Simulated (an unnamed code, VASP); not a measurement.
# Cross-check of AlRh (Rh-Al-Al-Rh stack, (111) layers) between VASP and the unnamed code

Aim: how closely do two programs agree when they are given the same cell, functional and k mesh? Of the first pair: The structure shown is the start of the unnamed-code relaxation below; VASP solves that cell, so the two are compared at the walk's first step.

Calculated with the unnamed code; plane waves, with VASP 6.6.1 beside it; PBEsol.

## Step 1: Set-up

The cell holds 4 atoms: 2 Rh and 2 Al. Cell: a = 2.864 Å, b = 2.864 Å, c = 37.830 Å, α = 90.0°, β = 90.0°, γ = 120.0°. It derives from AlRh. Vacuum lies along c. The height across the vacuum is the one that the program set for its solve, not the one typed.

## Step 2: unnamed code: relaxation, PBEsol

The unnamed code runs on its PAW soft_1 files.

The two programs are compared at the cell with which this relaxation starts, whose forces are those of its first step.

input.yaml reads:

```yaml
crystal:
  lattice:
    - [2.86378, 0.0, 0.0]
    - [-1.43189, 2.48011, 0.0]
    - [0.0, 0.0, 18.01481]
  atoms:
    - { symbol: Rh, position: [0.0, 0.0, 0.30530443] }
    - { symbol: Al, position: [0.33333333, 0.66666667, 0.43510148] }
    - { symbol: Al, position: [0.66666667, 0.33333333, 0.56489852] }
    - { symbol: Rh, position: [0.0, 0.0, 0.69469557] }
  periodic: [true, true, false]
kpoints:
  mp_grid: { grid: [9, 9, 1] }
hamiltonian:
  xc: pbesol
  pseudopotentials: { kind: paw, paw: { folder: soft_1 }, xc_functional: pbe }
scf:
  occupations: { method: gaussian, width: 0.1 }
output:
  forces: true
  stress: true
  eigenvalues: true
relax:
  adjacent_minimum: "off"
  f_tol: 0.05
  max_steps: 80
  cell: { stress_2d_tol: 0.02 }
```

Command:

```bash
$ dft run input.yaml --threads 4 --pin off --max-ram 12288MiB --backend cpu --events-out ev --progress --plain --runs-dir out
```

Some long numbers in the logs are rounded to 6 decimals here.

Log:

```text
Warning: crystal.periodic: the lattice vector that does not repeat stood 0.000° off the slab's normal, 18.015 Å along it as the deck builds it. The run solves the slab on a vector along the normal, 37.830 Å long, with every atom where it was (on the deck's vector they left 11.00 Å outside them, and the widest stretch free of ions among them is 2.34 Å). A fractional position that the run reports is one of the run's ce [...]
The last accepted step is kept in <dir> (removed where the run ends without a failure and the disk answers)
crystal.periodic: the lattice vector that does not repeat stood 0.000° off the slab's normal, 18.015 Å along it as the deck builds it. The run solves the slab on a vector along the normal, 37.830 Å long, with every atom where it was (on the deck's vector they left 11.00 Å outside them, and the widest stretch free of ions among them is 2.34 Å). A fractional position that the run reports is one of the run's cell, which [...]
Engine: dft, aarch64-unknown-linux-gnu
Pseudopotentials: kind: paw
Pseudopotential: Rh, paw, valence charge 17, recommended cutoff 420 eV (normal), soft_1/Rh.paw
Pseudopotential: Al, paw, valence charge 3, recommended cutoff 420 eV (normal), soft_1/Al.paw
Functional definition: PBEsol
  exchange = pbesol_x
  correlation = pbesol_c
Crystal: 4 atoms, lattice volume = 268.684 Å³
Basis set: ecut = 420 eV, 5275 PW (Γ), exchange–correlation on 40×40×512 points (8 copies of the dense FFT grid, shifted against one another)
Bands: 24, of which v1, the nominal top of the filled ones, is band 20 counted from 1 (19 counted from 0)
Symmetry: 12 space group operations
Space group: P-3m1 (ITA 164), of the structure as read, at distance tolerance 6.5e-5 Å
k-points: 12 of 81
Non-local potential: Rh, projectors of the file, l = 0: 3, l = 1: 2, l = 2: 2, l = 3: 1
Non-local potential: Al, projectors of the file, l = 0: 2, l = 1: 2, l = 2: 1
PAW form: soft (Blöchl's): semilocal exchange-correlation on the pseudo side does not see the compensation charge
PAW frozen core: Rh, regenerated for the run's functional, and the local potential with it (the file was generated under x = pbe(κ = 0.804, μ = 0.219515), c = pbe(β = 0.066725))
PAW frozen core: Al, regenerated for the run's functional, and the local potential with it (the file was generated under x = pbe(κ = 0.804, μ = 0.219515), c = pbe(β = 0.066725))
PAW one-centre angular grid: Rh, 590 points (default); XC on 64 Gauss nodes
PAW one-centre angular grid: Al, 110 points (default); XC on 64 Gauss nodes
Initial density: superposition of atomic densities (neutral atoms: chi_scale 0, normalization atom)
Initial wavefunctions: pseudopotential atomic-orbital guess
Functional: x = pbesol(κ = 0.804, μ = 0.123457), c = pbesol(β = 0.046)
[...]
SCF iter   7: F=-13726.735107 eV  HF=-13726.735107 eV  |F-HF|=3.94e-7  |Δ(HF+E_count)|=   2.74e-6  Δρ=1.37e-5  dr2=3.24e-7  ethr=1.00e-9  ⟨swp⟩=12.6  Hψ=2412  notcnv=0
SCF 5 converged in 7 iterations: F = -13726.735107 eV  dr2 = 3.24e-7
relax step   5: F+E_penalty+E_count = -13726.73510716 eV  Δ(F+E_penalty+E_count) = -7.536e-3 eV  max|allowed force component| = 3.077e-1 eV/Å  Δτ_max = 0.0706 Å  P = +0.110 N/m  Ω = 256.453 Å³  energy of the carried Pulay correction = +8.075e-4 eV  fix = [c, alpha, beta]  reactions: c +0.000 N/m  (7 SCF iters, dr2 threshold 4.00e-7 eV, accepted)
[...]
relax step   6: F+E_penalty+E_count = -13726.74358426 eV  Δ(F+E_penalty+E_count) = -8.477e-3 eV  max|allowed force component| = 6.188e-2 eV/Å  Δτ_max = 0.0351 Å  P = -0.023 N/m  Ω = 255.962 Å³  energy of the carried Pulay correction = +8.406e-4 eV  fix = [c, alpha, beta]  reactions: c -0.000 N/m  (6 SCF iters, dr2 threshold 4.00e-7 eV, accepted)
[...]
relax step   7: F+E_penalty+E_count = -13726.74383664 eV  Δ(F+E_penalty+E_count) = -2.524e-4 eV  max|allowed force component| = 1.175e-2 eV/Å  Δτ_max = 0.0059 Å  P = -0.014 N/m  Ω = 256.041 Å³  energy of the carried Pulay correction = +8.353e-4 eV  fix = [c, alpha, beta]  reactions: c -0.000 N/m  (4 SCF iters, dr2 threshold 2.39e-7 eV, accepted)
[...]
relax step   8: F+E_penalty+E_count = -13726.74301408 eV  Δ(F+E_penalty+E_count) = +8.226e-4 eV  max|allowed force component| = 1.184e-2 eV/Å  Δτ_max = 0.0000 Å  P = -0.018 N/m  Ω = 256.041 Å³  fix = [c, alpha, beta]  reactions: c -0.000 N/m  stress off target by 1.77e-2 N/m on what of the cell is left free  SCF on the basis re-selected at this cell (its energy is not comparable with the rows above)  (8 SCF iters)
basis re-selected at this cell: Δ(F+E_penalty+E_count) = +8.226e-4 eV, ΔP = -0.003 N/m vs the last step (what re-selecting the basis moved, of the pressure what is left beyond the Pulay correction that the steps carried, after the strain that the cell walked since its last selection, with what the two solves' SCF thresholds leave and, on support functions, any second-order correction that the steps lacked; it is no m [...]
SCF converged after 8 iterations
Free energy (F): -13726.743014 eV
Harris-Foulkes:  -13726.743014 eV  (|F-HF|=1.46e-11)
Internal energy: -13726.716323 eV  (E = F + TS)
E sigma→0 (E₀):  -13726.729669 eV
Entropy (-TS):   -0.026691 eV (-6.673 meV/atom)
Fermi energy:    -4.664154 eV
--- Per-component energies (eV) ---
  E_band       = -1119.589974
  E_kinetic    = 1125.802661
  E_local      = -138845.143914  (includes V_loc(G=0)·N_el)
  E_nonlocal   = 625.553547
  E_hartree    = 68564.198963
  E_xc         = -476.502080
  E_vxc        = -564.391090  (∫ρ·V_xc dr)
  E_paw        = -7996.493742  (= ΣΔE_a)
  E_vpaw       = -589.809559  (= ΣTr[D̂ρ^β])
  E_aug_tail   = 0.000214  (compensation charges beyond the density's cutoff)
  E_ewald      = 63275.277348
  E_core_change = 0.590679  (= ΣΔE_core)
  E_smearing   = -0.026691  (= −TS)
  E_closure    = -0.000000  (closes the sum)
  Σ components = -13726.743014   (vs F -13726.743014, Δ=0.00e0)
--- Forces (eV/Å), atoms counted from 1 ---
  atom   1  Rh    -0.00000000     0.00000000    -0.00298483
  atom   2  Al    -0.00000000     0.00000000     0.01183693
  atom   3  Al     0.00000000    -0.00000000    -0.01183693
  atom   4  Rh     0.00000000    -0.00000000     0.00298483
  max |Σ_I F_I| component: 2.31e-18 eV/Å
--- 2D stress c σ (N/m, compression-positive) ---
       -0.017659       0.000000      -0.000000
        0.000000      -0.017659      -0.000000
       -0.000000      -0.000000      -0.000000
  P = ½ c Tr σ = -0.0177 N/m
--- Band table (eV; the first three rows and the last of 12) ---
  k-point 0: bands = [... 16 lower, -6.7687, -5.3547, -5.1677, -5.1677, -5.1652, -5.1652, -4.4961, -0.8349]
  k-point 1: bands = [... 16 lower, -6.4950, -5.9939, -5.9521, -5.2474, -5.2443, -4.6021, -3.5633, -0.5139]
  k-point 2: bands = [... 16 lower, -6.5799, -5.7899, -5.7882, -5.3948, -5.3912, -3.8758, -2.3377, -0.0460]
  k-point 11: bands = [... 16 lower, -6.7843, -6.7843, -5.4730, -5.4730, -4.5102, -2.4285, -1.0034, -1.0034]
--- Relaxed structure (7 steps of the walk, 7 accepted, 1 SCFs on fresh bases) ---
  F+E_penalty+E_count = -13726.74301408 eV   max|allowed force component| = 1.184e-2 eV/Å   (the final SCF, on the basis selected at the relaxed cell)
  cell:  # Å, volume = 256.0413 Å³
    - [2.795592, 0, 0]
    - [-1.397796, 2.421053, 0]
    - [0, 0, 37.829615]
  atoms:
    - { symbol: Rh, position: [1.3747589363917846e-17, 0, 0.159450] }
    - { symbol: Al, position: [0.333333, 0.666667, 0.207606] }
    - { symbol: Al, position: [0.666667, 0.333333, 0.268603] }
    - { symbol: Rh, position: [-1.3747589363917846e-17, 0, 0.316759] }
```

Run time: 15 s. Hardware: 4 threads of Arm Neoverse V1, shared host; peak memory 0.57 GiB.

The column dr2 measures how far the density is from self-consistency, as an energy; F and HF (Harris–Foulkes) agree once it is small.

## Step 3: VASP: single point, PBEsol, start cell, pair 1

The same cell, functional, mesh and smearing now go to VASP, with its own data sets.

Lines of VASP's logs that name or quote its potential files are left out.

INCAR reads:

```
SYSTEM = AlRh
PREC = Accurate
ENCUT = 400
EDIFF = 1E-06
NELM = 120
ISMEAR = 0
SIGMA = 0.1
LREAL = .FALSE.
ALGO = Normal
GGA = PS
NBANDS = 24
LASPH = .TRUE.
LORBIT = 11
LWAVE = .FALSE.
LCHARG = .FALSE.
ISIF = 2
LDIPOL = .TRUE.
IDIPOL = 3
DIPOL = 0.5 0.5 0.238
LVHAR = .TRUE.
GGA_COMPAT = .FALSE.
NELMDL = -8
KPAR = 2
```

POSCAR reads:

```
AlRh
1.0
    2.8637820000      0.0000000000      0.0000000000
   -1.4318910000      2.4801080000      0.0000000000
    0.0000000000      0.0000000000     37.8296150000
Rh Al
2 2
Direct
    0.0000000000      0.0000000000      0.1453887649
    0.0000000000      0.0000000000      0.3308204168
    0.3333332661      0.6666665323      0.2071993067
    0.6666667339      0.3333334677      0.2690098749
```

KPOINTS reads:

```
Automatic mesh
0
Gamma
9 9 1
0 0 0
```

Potentials, in the order of the species: Rh_pv and Al (PBE family, release 64).

Command:

```bash
$ mpirun -np 2 vasp_std
```

Log:

```text
[banner, memory and clock lines left out]
running    2 mpi-ranks, on    1 nodes
 distrk:  each k-point on    1 cores,    2 groups
 distr:  one band on    1 cores,    1 groups

 POSCAR found type information on POSCAR RhAl
 POSCAR found :  2 types and       4 ions
|                                                                             |
|               ----> ADVICE to this user running VASP <----                  |
|                                                                             |
|     You enforced a specific xc type in the INCAR file but a different       |
|     [... a line on the potential file left out ...]
|     I HOPE YOU KNOW WHAT YOU ARE DOING!                                     |
|                                                                             |

 LDA part: xc-table for (Slater+PW92), standard interpolation
 POSCAR, INCAR and KPOINTS ok, starting setup
 FFT: planning ... GRIDC
 FFT: planning ... GRID_SOFT
 FFT: planning ... GRID
 WAVECAR not read
 entering main loop
       N       E                     dE             d eps       ncg     rms          rms(c)
DAV:   1     0.181716509936E+03    0.18172E+03   -0.17644E+04   768   0.972E+02
DAV:   2    -0.159728729745E+02   -0.19769E+03   -0.19102E+03   720   0.257E+02
DAV:   3    -0.238935013509E+02   -0.79206E+01   -0.76073E+01   728   0.470E+01
DAV:   4    -0.240367757158E+02   -0.14327E+00   -0.14289E+00   824   0.672E+00
DAV:   5    -0.240412257163E+02   -0.44500E-02   -0.44495E-02   904   0.940E-01
DAV:   6    -0.240414091192E+02   -0.18340E-03   -0.18340E-03   896   0.164E-01
DAV:   7    -0.240414141241E+02   -0.50049E-05   -0.50047E-05   888   0.234E-02
DAV:   8    -0.240414143191E+02   -0.19497E-06   -0.19506E-06   688   0.357E-03    0.916E+00
DAV:   9    -0.246391496979E+02   -0.59774E+00   -0.14971E+01   696   0.270E+01    0.837E+00
DAV:  10    -0.229330942389E+02    0.17061E+01   -0.96126E+00   656   0.178E+01    0.334E+00
DAV:  11    -0.227045984446E+02    0.22850E+00   -0.69709E-01   656   0.526E+00    0.862E-01
DAV:  12    -0.226898429876E+02    0.14755E-01   -0.63574E-02   752   0.148E+00    0.281E-01
DAV:  13    -0.226887841869E+02    0.10588E-02   -0.53908E-03   712   0.516E-01    0.150E-01
DAV:  14    -0.226883250525E+02    0.45913E-03   -0.19545E-03   712   0.233E-01    0.140E-01
[...]
DAV:  20    -0.226885894144E+02   -0.11540E-03   -0.10588E-05   496   0.865E-03    0.301E-03
DAV:  21    -0.226886508896E+02   -0.61475E-04   -0.47709E-06   488   0.769E-03    0.110E-03
DAV:  22    -0.226886849608E+02   -0.34071E-04   -0.13888E-06   440   0.367E-03    0.514E-04
DAV:  23    -0.226886958007E+02   -0.10840E-04   -0.31473E-07   472   0.197E-03    0.407E-04
DAV:  24    -0.226887037253E+02   -0.79246E-05   -0.43444E-07   424   0.181E-03    0.139E-04
DAV:  25    -0.226887063856E+02   -0.26603E-05   -0.11931E-07   440   0.922E-04    0.117E-04
DAV:  26    -0.226887076169E+02   -0.12313E-05   -0.35784E-08   400   0.543E-04    0.582E-05
DAV:  27    -0.226887079174E+02   -0.30051E-06   -0.81148E-09   376   0.332E-04
   1 F= -.22688708E+02 E0= -.22672913E+02  d E =-.315906E-01
```

Hardware: 2 MPI ranks of Intel Xeon Platinum 8488C (Sapphire Rapids), shared host.

OUTCAR, selected parts (step 3):

```text
ion  position               nearest neighbor table
   1  0.000  0.000  0.145-   3 2.86   3 2.86   3 2.86
   2  0.000  0.000  0.331-   4 2.86   4 2.86   4 2.86
   3  0.333  0.667  0.207-   1 2.86   1 2.86   1 2.86   4 2.86   4 2.86   4 2.86
   4  0.667  0.333  0.269-   2 2.86   2 2.86   2 2.86   3 2.86   3 2.86   3 2.86

  LATTYP: Found a hexagonal cell.
 ALAT       =     2.8637820000
 C/A-ratio  =    13.2096699400

 Subroutine GETGRP returns: Found 12 space group operations
 (whereof  6 operations were pure point group operations)

The static configuration has the point symmetry C_3v.
 The point group associated with its full space group is D_3d.

 Found     12 irreducible k-points:

   k-points           NKPTS =     12   k-points in BZ     NKDIM =     12   number of bands    NBANDS=     24

   dimension x,y,z NGX =    20 NGY =   20 NGZ =  250
   dimension x,y,z NGXF=    40 NGYF=   40 NGZF=  500

   ENCUT  =  400.0 eV  29.40 Ry    5.42 a.u.   4.67  4.67 61.69*2*pi/ulx,y,z

   NELECT =      36.0000    total number of electrons

 k-points in reciprocal lattice and weights: Automatic mesh
   0.00000000  0.00000000  0.00000000       0.012
   0.11111111 -0.00000000  0.00000000       0.074
   0.22222222 -0.00000000  0.00000000       0.074
   0.33333333  0.00000000  0.00000000       0.074
   0.44444444 -0.00000000  0.00000000       0.074
   0.11111111  0.11111111  0.00000000       0.074
   0.22222222  0.11111111  0.00000000       0.148
   0.33333333  0.11111111  0.00000000       0.148
   0.44444444  0.11111111  0.00000000       0.074
   0.22222222  0.22222222  0.00000000       0.074
   0.33333333  0.22222222  0.00000000       0.148
   0.33333333  0.33333333  0.00000000       0.025

 dipolmoment           0.000000      0.000000      0.000001 electrons x Angstroem

 average (electrostatic) potential at core
       1 -83.4001       2 -83.4000       3 -82.1766       4 -82.1766

 E-fermi :  -1.9688

 k-point     1 :       0.0000    0.0000    0.0000
  band No.  band energies     occupation
    ...
     16      -2.6705      2.00000
     17      -1.9240      0.52630
     18      -1.9240      0.52630
     19      -1.9235      0.52228
     20      -1.9235      0.52228
     21      -1.7658      0.00410
     22       0.3872      0.00000
     23       3.1006      0.00000
     24       3.2587      0.00000

 k-point     2 :       0.1111   -0.0000    0.0000
  band No.  band energies     occupation
    ...
     16      -2.7337      2.00000
     17      -2.6358      2.00000
     18      -2.1522      1.99053
     19      -1.9872      1.20570
     20      -1.9866      1.19952
     21      -0.9648      0.00000
     22       0.9839      0.00000
     23       3.3826      0.00000
     24       3.5701      0.00000

 k-point     3 :       0.2222   -0.0000    0.0000
  band No.  band energies     occupation
    ...
     15      -3.2392      2.00000
     16      -2.6932      2.00000
     17      -2.6930      2.00000
     18      -2.1420      1.98570
     19      -2.1411      1.98517
     20      -1.8733      0.17694
     21       0.0247      0.00000
     22       1.9587      0.00000
     23       2.5649      0.00000
     24       4.2083      0.00000

  Total       -8.3958493     -8.3958496    -11.5097962      0.0000000     -0.0000000      0.0000000
  in kB      -50.0648302    -50.0648317    -68.6334368      0.0000000     -0.0000000      0.0000000
  external PRESSURE =     -56.2543663 kB  Pullay stress =       0.0000000 kB

  energy-cutoff  :      400.00
  volume of cell :      268.68
      direct lattice vectors                 reciprocal lattice vectors
     2.863782000  0.000000000  0.000000000     0.349188590  0.201604124  0.000000000
    -1.431891000  2.480108000  0.000000000     0.000000000  0.403208247  0.000000000
     0.000000000  0.000000000 37.829615000     0.000000000  0.000000000  0.026434316

 POSITION                                       TOTAL-FORCE (eV/Angst)
 -----------------------------------------------------------------------------------
      0.00000      0.00000      5.50000         0.000000     -0.000000      2.193297
      0.00000      0.00000     12.51481        -0.000000      0.000000     -2.193297
     -0.00000      1.65341      7.83827        -0.000000     -0.000000     -1.756063
      1.43189      0.82670     10.17654         0.000000      0.000000      1.756063
 -----------------------------------------------------------------------------------
    total drift:                                0.000000      0.000000      0.000082

  FREE ENERGIE OF THE ION-ELECTRON SYSTEM (eV)
  ---------------------------------------------------
  free  energy   TOTEN  =       -22.6887079174 eV

  energy  without entropy=      -22.6571172861  energy(sigma->0) =      -22.67291260

 vacuum level on the upper side and lower side of the slab         3.305         3.305

 total charge
# of ion       s       p       d       tot
------------------------------------------
    1        0.319   6.139   7.088  13.546
    2        0.319   6.139   7.088  13.546
    3        0.410   0.322   0.000   0.732
    4        0.410   0.322   0.000   0.732
--------------------------------------------------
tot          1.457  12.921  14.177  28.555

[... 3 further parts left out ...]
```

The run ends at a pressure of -5.63 GPa, with forces up to 2.2 eV/Å.

## Step 4: Comparison

Known differences besides the potentials themselves: the unnamed code cuts the interaction across the vacuum, VASP repeats the sheet with a dipole correction (LDIPOL); the data sets hold 40 valence electrons in the unnamed code (on its PAW soft_1 files) and 36 in VASP; the cutoff is 420 eV in the unnamed code and 400 eV in VASP; the unnamed code makes its cores anew for this functional, VASP keeps those of its PBE data sets. Total energies have different zeros and are not compared.

Forces (eV/Å; atoms numbered as in POSCAR):

```csv
atom,"unnamed code x, y, z","VASP x, y, z"
Rh1,"0.000, 0.000, 2.195","0.000, 0.000, 2.193"
Rh2,"0.000, 0.000, -2.195","0.000, 0.000, -2.193"
Al3,"0.000, 0.000, -1.756","0.000, 0.000, -1.756"
Al4,"0.000, 0.000, 1.756","0.000, 0.000, 1.756"
```

The forces differ by 0.7 meV/Å r.m.s., which is 0.1 % of the r.m.s. force of 1.147 eV/Å (both taken over all components). Where the cell holds vacuum, a pressure given here is an average over it and none of the material.

## Step 5: unnamed code: relaxation, PBEsol

This run makes the geometry at which the two programs are then compared.

The structure compared here is the end of the unnamed-code relaxation.

This is the run of step 2 again, met here at its other cell.

(Part 1 of 2 ends here.)

[Lines on the potential files, build, host, timing and source positions are cut from VASP's logs without a mark.]

[Logs are printed without paths, hosts, clocks, repeated set-up lines and the standing remarks that a program may print on its own settings, such as how far it seeks lower states.]

[Hosts, paths, dates, database ids (printed as entryN), source tags and the programs' standing remarks are cut or masked in the printed files.]
